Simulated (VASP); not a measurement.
# GW on Selenium

How does the gap of Selenium change from the starting functional to GW? The cell has space group P3_121. The start is a cell from a database of measured crystal structures.

Calculated with VASP 6.6.1; PBE; plane waves and PAW (Se_GW), in the first sound run; inputs show where later runs differ.

This is a report of a sequence of runs, with most program output left out.

## (1) Set-up

Symmetry: P3_121, No. 152, trigonal system. The conventional cell has a = 4.366 Å, b = 4.366 Å, c = 4.954 Å, α = 90.00°, β = 90.00°, γ = 120.00°. Nearest to Se lie 2 Se at 2.37 Å.

Coordinates:

```
Se
1.0
     4.36620    0.00000    0.00000
    -2.18310    3.78124    0.00000
     0.00000    0.00000    4.95360
Se
3
Direct
  0.22540 0.00000 0.33333
  0.00000 0.22540 0.66667
  0.77460 0.77460 0.00000
```

## (2) Ground state

The orbitals come from a self-consistent PBE run with a tight EDIFF and a narrow smearing. KPOINTS_OPT adds the bands along a path, which shows whether the mesh holds the band edges.

The input, INCAR:

```
SYSTEM = Se
PREC = Accurate
ENCUT = 300
EDIFF = 1E-08
NELM = 100
ISMEAR = 0
SIGMA = 0.01
LREAL = .FALSE.
ALGO = Normal
GGA = PE
NBANDS = 15
LORBIT = 11
LWAVE = .TRUE.
LCHARG = .FALSE.
KPAR = 4
```

The input, POSCAR:

```
Se
1.0
    4.3662000000      0.0000000000      0.0000000000
   -2.1831000000      3.7812401180      0.0000000000
    0.0000000000      0.0000000000      4.9536000000
Se
3
Direct
    0.2254000000      0.0000000000      0.3333333333
    0.0000000000      0.2254000000      0.6666666667
    0.7746000000      0.7746000000      0.0000000000
```

The input, KPOINTS:

```
Automatic mesh
0
Gamma
3 3 4
0 0 0
```

The input, KPOINTS_OPT:

```
Line mode
12
Line-mode
Reciprocal
  0.00000000   0.00000000   0.00000000 GAMMA
  0.50000000   0.00000000   0.00000000 M

  0.50000000   0.00000000   0.00000000 M
  0.33333333   0.33333333   0.00000000 K

  0.33333333   0.33333333   0.00000000 K
  0.00000000   0.00000000   0.00000000 GAMMA

  0.00000000   0.00000000   0.00000000 GAMMA
  0.00000000   0.00000000   0.50000000 A

  0.00000000   0.00000000   0.50000000 A
  0.50000000   0.00000000   0.50000000 L

  0.50000000   0.00000000   0.50000000 L
  0.33333333   0.33333333   0.50000000 H

  0.33333333   0.33333333   0.50000000 H
  0.00000000   0.00000000   0.50000000 A

  0.50000000   0.00000000   0.50000000 L
  0.50000000   0.00000000   0.00000000 M

  0.33333333   0.33333333   0.00000000 K
  0.33333333   0.33333333   0.50000000 H
```

Potentials, in the order of the species: Se_GW (PBE family, release 64).

Command:

```bash
mpirun -np 8 vasp_std
```

Wall time 4.6 s (8 MPI ranks of Intel Xeon 6975P-C (Granite Rapids), shared host); peak memory 1.1 GiB.

Numbers from this step:

| Property | Result |
| --- | --- |
| free energy (TOTEN) | -10.45 eV |
| Fermi energy | 2.569 eV |
| pressure | 2.899 GPa |
| least gap on mesh and path | 0.9864 eV |
| least direct gap on mesh and path | 1.176 eV |

The highest empty bands on the path are converged less tightly, to about 0.1 eV. The electronic bands at the labelled points (eV, zero at the valence-band top; v1 is the highest filled band, c1 the lowest empty one):

| point | v4 | v3 | v2 | v1 | c1 | c2 | c3 | c4 |
| --- | --- | --- | --- | --- | --- | --- | --- | --- |
| Γ | -3.78 | -2.06 | -2.06 | -0.42 | 1.85 | 1.85 | 2.14 | 6.13 |
| 0.55 of the way | -3.62 | -2.11 | -1.70 | -0.85 | 1.87 | 2.02 | 2.91 | 5.83 |
| M | -3.47 | -2.92 | -1.80 | -1.02 | 1.90 | 2.30 | 4.09 | 5.25 |
| 0.55 of the way | -3.20 | -2.89 | -2.19 | -1.42 | 2.37 | 2.91 | 3.84 | 5.71 |
| K | -2.84 | -2.84 | -2.71 | -1.65 | 3.03 | 3.03 | 3.71 | 5.86 |
| 0.55 of the way | -3.47 | -2.16 | -1.66 | -0.94 | 2.01 | 2.08 | 2.74 | 5.81 |
| Γ | -3.78 | -2.06 | -2.06 | -0.42 | 1.85 | 1.85 | 2.14 | 6.13 |
| 0.55 of the way | -3.50 | -1.94 | -1.53 | -0.92 | 1.37 | 1.45 | 1.62 | 6.63 |
| A | -3.41 | -1.56 | -1.56 | -1.14 | 1.19 | 1.19 | 1.24 | 6.24 |
| 0.55 of the way | -3.96 | -1.76 | -1.31 | -0.90 | 1.62 | 2.05 | 2.64 | 6.40 |
| L | -4.27 | -1.94 | -1.39 | 0.00 | 1.61 | 2.69 | 2.93 | 6.24 |
| 0.55 of the way | -4.70 | -1.14 | -1.10 | -0.03 | 1.33 | 2.64 | 2.83 | 6.38 |
| H | -4.97 | -1.01 | -0.23 | -0.23 | 0.99 | 2.69 | 2.69 | 6.63 |
| 0.55 of the way | -4.06 | -1.41 | -1.26 | -1.15 | 1.44 | 2.13 | 2.56 | 6.35 |
| A | -3.41 | -1.56 | -1.56 | -1.14 | 1.19 | 1.19 | 1.24 | 6.24 |
| jump to L | -4.27 | -1.94 | -1.39 | 0.00 | 1.61 | 2.69 | 2.93 | 6.24 |
| 0.45 of the way | -3.77 | -1.93 | -1.84 | -0.71 | 1.81 | 2.60 | 3.41 | 6.12 |
| M | -3.47 | -2.92 | -1.80 | -1.02 | 1.90 | 2.30 | 4.09 | 5.25 |
| jump to K | -2.84 | -2.84 | -2.71 | -1.65 | 3.03 | 3.03 | 3.71 | 5.86 |
| 0.45 of the way | -3.73 | -2.58 | -1.56 | -0.70 | 2.32 | 3.17 | 3.20 | 6.60 |
| H | -4.97 | -1.01 | -0.23 | -0.23 | 0.99 | 2.69 | 2.69 | 6.63 |

The cell has a gap of 0.986 eV on mesh and path and a pressure of +2.9 GPa, which holds the misfit of the given cell and coordinates with this functional, and any error of cutoff, mesh and data sets. Spin-orbit coupling is left out, which can shift or reorder these edges. Forces of up to 0.43 eV/Å remain in these settings.

## (3) Empty bands, functional PBE

ALGO = Exact makes the empty bands from the converged ground state in one step. LOPTICS writes the k-derivatives of the orbitals (WAVEDER), which give the long-wavelength limit of the screening.

The input, INCAR:

```
SYSTEM = Se
PREC = Accurate
ENCUT = 300
ISMEAR = 0
SIGMA = 0.01
LREAL = .FALSE.
GGA = PE
NBANDS = 528
ALGO = Exact
NELM = 1
LWAVE = .TRUE.
LCHARG = .FALSE.
LOPTICS = .TRUE.
NEDOS = 1000
CSHIFT = 0.1
```

POSCAR is that of step 2.

KPOINTS is that of step 2.

Command:

```bash
mpirun -np 8 vasp_std
```

It took 4.2 s on 8 MPI ranks; peak memory 1.2 GiB; 29 s of CPU time.

The gap is read at the computed k points alone, so it is an upper bound if they miss the band edges.

A gap read on the k-mesh alone can miss the band edges.

Numbers from this step:

```yaml
gap_on_the_k_mesh: 1.215 eV
least_direct_gap_on_the_k_mesh: 1.215 eV
```

WAVECAR now holds 528 bands for 18 electrons. Its independent-particle dielectric tensor has xx, yy, zz = 13.8, 13.8, 15.7 on this mesh, which isn't tested for convergence in mesh or bands and lacks local fields.

## (4) evGW0

This step: evGW0 on PBE; plane waves and PAW (Se_GW) (VASP 6.6.1).

The lowest NBANDSGW levels in G are updated for four passes while W stays fixed, so the result depends less on the starting levels.

The input, INCAR:

```
SYSTEM = Se
PREC = Accurate
ENCUT = 300
ISMEAR = 0
SIGMA = 0.01
LREAL = .FALSE.
GGA = PE
NBANDS = 528
ALGO = EVGW0
NELMGW = 4
ENCUTGW = 200
NOMEGA = 48
PRECFOCK = Fast
NBANDSGW = 24
LWAVE = .FALSE.
LCHARG = .FALSE.
```

POSCAR is that of step 3.

KPOINTS is that of step 3.

Command:

```bash
mpirun -np 8 vasp_std
```

The job ended after 5.9 min (8 MPI ranks; peak memory 3.5 GiB; 42 min of CPU time).

Numbers from this step:

| Property | Result |
| --- | --- |
| quasiparticle gap on the mesh | 2.095 eV |
| smallest direct quasiparticle gap on the mesh | 2.095 eV |
| gap of the starting orbitals on the mesh | 1.215 eV |

QP gap by iteration, by row:

| iteration | gap (eV) | direct gap (eV) |
| --- | --- | --- |
| 1 | 1.958 | 1.958 |
| 2 | 2.072 | 2.072 |
| 3 | 2.091 | 2.091 |
| 4 | 2.095 | 2.095 |

GW takes the gap from 1.215 to 2.095 eV. The last pass still moved it by +4 meV. The mesh misses a band edge: at the starting level the path gave a gap 0.23 eV smaller. Spin-orbit coupling is left out. The value holds for 528 bands, ENCUTGW = 200 eV and this mesh, and isn't shown to be converged in them.

## (5) Orbitals for another starting point

This step: PBE; plane waves and PAW (Se_GW) (VASP 6.6.1).

A hybrid converges faster from good orbitals, so a cheap PBE run writes WAVECAR first.

The input, INCAR:

```
SYSTEM = Se
PREC = Accurate
ENCUT = 300
EDIFF = 1E-05
NELM = 100
ISMEAR = 0
SIGMA = 0.01
LREAL = .FALSE.
ALGO = Normal
GGA = PE
NBANDS = 15
LORBIT = 11
LWAVE = .TRUE.
LCHARG = .FALSE.
KPAR = 4
NCORE = 2
```

POSCAR is that of step 4.

KPOINTS is that of step 4.

Command:

```bash
mpirun -np 8 vasp_std
```

Elapsed: 1.4 s, on 8 MPI ranks; peak memory 1 GiB.

This step gave:

* Fermi energy: 2.518 eV
* pressure: 2.903 GPa
* gap on the k-mesh: 1.216 eV
* least direct gap on the k-mesh: 1.216 eV

The run ends at a pressure of 2.90 GPa, with forces up to 0.43 eV/Å.

## (6) Another starting point

This step: HSE06; plane waves and PAW (Se_GW) (VASP 6.6.1).

To see how much the result owes to its start, the ground state is made again with HSE06. A small SIGMA keeps every occupation at zero or full.

The input, INCAR:

```
SYSTEM = Se
PREC = Accurate
ENCUT = 300
EDIFF = 1E-08
NELM = 100
ISMEAR = 0
SIGMA = 0.01
LREAL = .FALSE.
ALGO = Normal
LHFCALC = .TRUE.
AEXX = 0.25
GGA = PE
HFSCREEN = 0.2
LASPH = .TRUE.
NBANDS = 15
PRECFOCK = Fast
LORBIT = 11
LWAVE = .TRUE.
LCHARG = .FALSE.
KPAR = 4
```

POSCAR is that of step 5.

KPOINTS is that of step 5.

The WAVECAR or CHGCAR of an earlier step is read.

Command:

```bash
mpirun -np 8 vasp_std
```

Elapsed: 16 s, on 8 MPI ranks; peak memory 1.8 GiB.

The k-mesh is coarse for exact exchange; levels may shift by about 0.1 eV on a finer one. The PAW data sets were made with PBE, which is usual practice but a small mismatch for other functionals.

This step gave:

```
free energy (TOTEN)            : -13.24 eV
Fermi energy                   : 1.957 eV
gap on the k-mesh              : 2.068 eV
least direct gap on the k-mesh : 2.068 eV
```

## (7) Empty bands, functional HSE06

The input, INCAR:

```
SYSTEM = Se
PREC = Accurate
ENCUT = 300
ISMEAR = 0
SIGMA = 0.01
LREAL = .FALSE.
LHFCALC = .TRUE.
AEXX = 0.25
GGA = PE
HFSCREEN = 0.2
LASPH = .TRUE.
NBANDS = 528
PRECFOCK = Fast
ALGO = Exact
NELM = 1
LWAVE = .TRUE.
LCHARG = .FALSE.
LOPTICS = .TRUE.
NEDOS = 1000
CSHIFT = 0.1
```

POSCAR is that of step 6.

KPOINTS is that of step 6.

The WAVECAR or CHGCAR of an earlier step is read.

Command:

```bash
mpirun -np 8 vasp_std
```

The job ended after 60 s (8 MPI ranks; peak memory 2.1 GiB; 7.9 min of CPU time).

## (8) G0W0

This step: G0W0 on HSE06; plane waves and PAW (Se_GW) (VASP 6.6.1).

G0W0 keeps orbitals and screening fixed and shifts each of the lowest NBANDSGW levels once.

The input, INCAR:

```
SYSTEM = Se
PREC = Accurate
ENCUT = 300
ISMEAR = 0
SIGMA = 0.01
LREAL = .FALSE.
LHFCALC = .TRUE.
AEXX = 0.25
GGA = PE
HFSCREEN = 0.2
LASPH = .TRUE.
NBANDS = 528
PRECFOCK = Fast
ALGO = EVGW0
NELMGW = 1
ENCUTGW = 200
NOMEGA = 48
NBANDSGW = 24
LWAVE = .FALSE.
LCHARG = .FALSE.
```

POSCAR is that of step 7.

KPOINTS is that of step 7.

The run starts from files that an earlier step left in the folder.

Command:

```bash
mpirun -np 8 vasp_std
```

Elapsed: 81 s, on 8 MPI ranks; peak memory 4.2 GiB.

This step gave:

| Item | Value |
| --- | --- |
| quasiparticle gap on the mesh | 2.444 eV |
| smallest direct quasiparticle gap on the mesh | 2.444 eV |
| gap of the starting orbitals on the mesh | 2.068 eV |

GW takes the gap from 2.068 to 2.444 eV. That is +486 meV against the one-shot pass on PBE. Spin-orbit coupling is left out. The value holds for 528 bands, ENCUTGW = 200 eV and this mesh, and isn't shown to be converged in them.

## (9) Summary

This step: GW series: evGW0 on PBE, G0W0 on HSE06; plane waves and PAW (VASP 6.6.1).

No new run; the numbers come from the runs before.

Cost is wall time times ranks on a shared host, with the step that makes the empty bands. GW runs:

```csv
level,bands,ENCUTGW (eV),NOMEGA,k mesh,starting gap (eV),quasiparticle gap (eV),direct gap (eV),cost (core minutes)
evGW0 on PBE,528,200,48,3x3x4,1.215,2.095,2.095,47.91
G0W0 on HSE06,528,200,48,3x3x4,2.068,2.444,2.444,18.8
```

## (10) Summary of results

```json
{
  "evGW0 on PBE, 528 bands, ENCUTGW 200 eV, NOMEGA 48, mesh 3×3×4": "1.215 → 2.095 eV",
  "G0W0 on HSE06, 528 bands, ENCUTGW 200 eV, NOMEGA 48, mesh 3×3×4": "2.068 → 2.444 eV"
}
```

**Reading.** evGW0 gives a quasiparticle gap of 2.095 eV on the mesh, 0.88 eV over the PBE gap on the same mesh. On mesh and path the starting valence top lies at (0.5, 0, 0.5) and the conduction bottom at (0.333, 0.333, 0.5), so the starting gap is indirect. The GW mesh misses an edge: at the starting level the gap along the path is 0.23 eV smaller, and with that offset the quasiparticle gap would be about 1.87 eV. Over the final values of the levels run here the gap spans 2.09 to 2.44 eV. In evGW0 the first pass, which is the one-shot result, gives 1.958 eV and pass 4 gives 2.095 eV; the last pass changed the gap by +4 meV, so the loop is converged. One-shot gaps: 1.958 eV from PBE and 2.444 eV from HSE06. The starting gaps span 0.85 eV and the one-shot gaps 0.49 eV. Bands, response cutoff and mesh weren't tested for convergence. On a mesh this coarse the value is a test of cost more than a converged gap. Spin-orbit coupling is left out; with Se in the cell it can split or shift band edges, by an amount that depends on which atoms form them and isn't tested here. The atoms weren't relaxed and carry forces of up to 0.43 eV/Å at PBE in the first static run, so the numbers belong to the given coordinates, and a relaxation would change them. Not tabulated here, as repeats of values shown or as unfit to read for their mesh, reference level or band range: eps2 curves (empty bands); eps1 curves and static values (empty bands); gaps (empty bands).

## Going back to the frequency grid

One setting of the run of step 4 needs a second look, although the log doesn't warn of it: the frequency grid. The input set NOMEGA = 48 and nothing else about the grid, which reaches 229 eV with a spacing of 0.48 eV near 10 eV. A coarse grid also brings a wide broadening, because the default CSHIFT goes as OMEGAMAX/NOMEGA, and that shifts the quasiparticle levels.

The cure is more frequencies, with the end of the grid's dense part (OMEGAMAX) set by hand. CSHIFT is fixed as well, or the broadening would change with every grid. After a fresh ground state and empty bands, the GW step runs with these changes:

```diff
-NOMEGA = 48
+NOMEGA = 384
+MAXMEM = 1400
+OMEGAMAX = 30
+CSHIFT = 0.2
```

MAXMEM only caps each rank's memory. All runs of the test:

| run | NOMEGA | OMEGAMAX (eV) | CSHIFT (eV) | spacing near 10 eV (eV) | gap (eV) | wall time |
| --- | --- | --- | --- | --- | --- | --- |
| first run | 48 | default | default | 0.48 | 2.095 | 5.9 min |
| the same again | 48 | default | default | 0.48 | 2.095 | 11 min |
| test | 192 | 30 | 0.4 | 0.30 | 2.091 | 15 min |
| test | 192 | 30 | 0.2 | 0.30 | 2.056 | 16 min |
| rerun | 384 | 30 | 0.2 | 0.15 | 2.059 | 25 min |
| test | 384 | 30 | 0.1 | 0.15 | 2.048 | 23 min |

Doubling the grid from 192 to 384 points moves the gap by 3 meV. Halving the broadening from 0.4 to 0.2 eV moves it by 34 meV, and halving it again by 11 meV. So the frequency integration is now good to about 0.03 eV. Differences are taken before rounding. The first run was on 8 MPI ranks of Intel Xeon 6975P-C (Granite Rapids), shared host. The new runs used another build of VASP 6.6.1, on 16 MPI ranks of AMD EPYC (Zen 3) in a virtual machine, shared host.

Both GW runs, repeated in this way:

| run | first gap (eV) | rerun (eV) | change (eV) | NOMEGA | last doubling (eV) | wall time, on various hosts |
| --- | --- | --- | --- | --- | --- | --- |
| evGW0 on PBE (step 4) | 2.095 | 2.059 | -0.036 | 48 → 384 | +0.003 | 5.9 min (8 ranks) → 25 min (16 ranks) |
| G0W0 on HSE06 (step 8) | 2.444 | 2.426 | -0.017 | 48 → 384 | -0.001 | 81 s (8 ranks) → 6.3 min (16 ranks) |

The coarse grids put every gap too high, by 0.02 to 0.04 eV. The reruns' values replace them. Differences between these gaps change by up to 0.019 eV. Anything else that rests on VASP's first quasiparticle levels still carries the first grid's error. Convergence in the bands, the response cutoff and the k mesh is a separate matter, which this test doesn't settle.

[Lines on the potential files, build, host, timing and source positions are cut from VASP's logs without a mark.]

[Logs are printed without paths, hosts, clocks, repeated set-up lines and the standing remarks that a program may print on its own settings, such as how far it seeks lower states.]

[Hosts, paths, dates, database ids (printed as entryN), source tags and the programs' standing remarks are cut or masked in the printed files.]

[Pressures printed for these runs are not shown converged in the cutoff: they can be off by several GPa and have the wrong sign.]
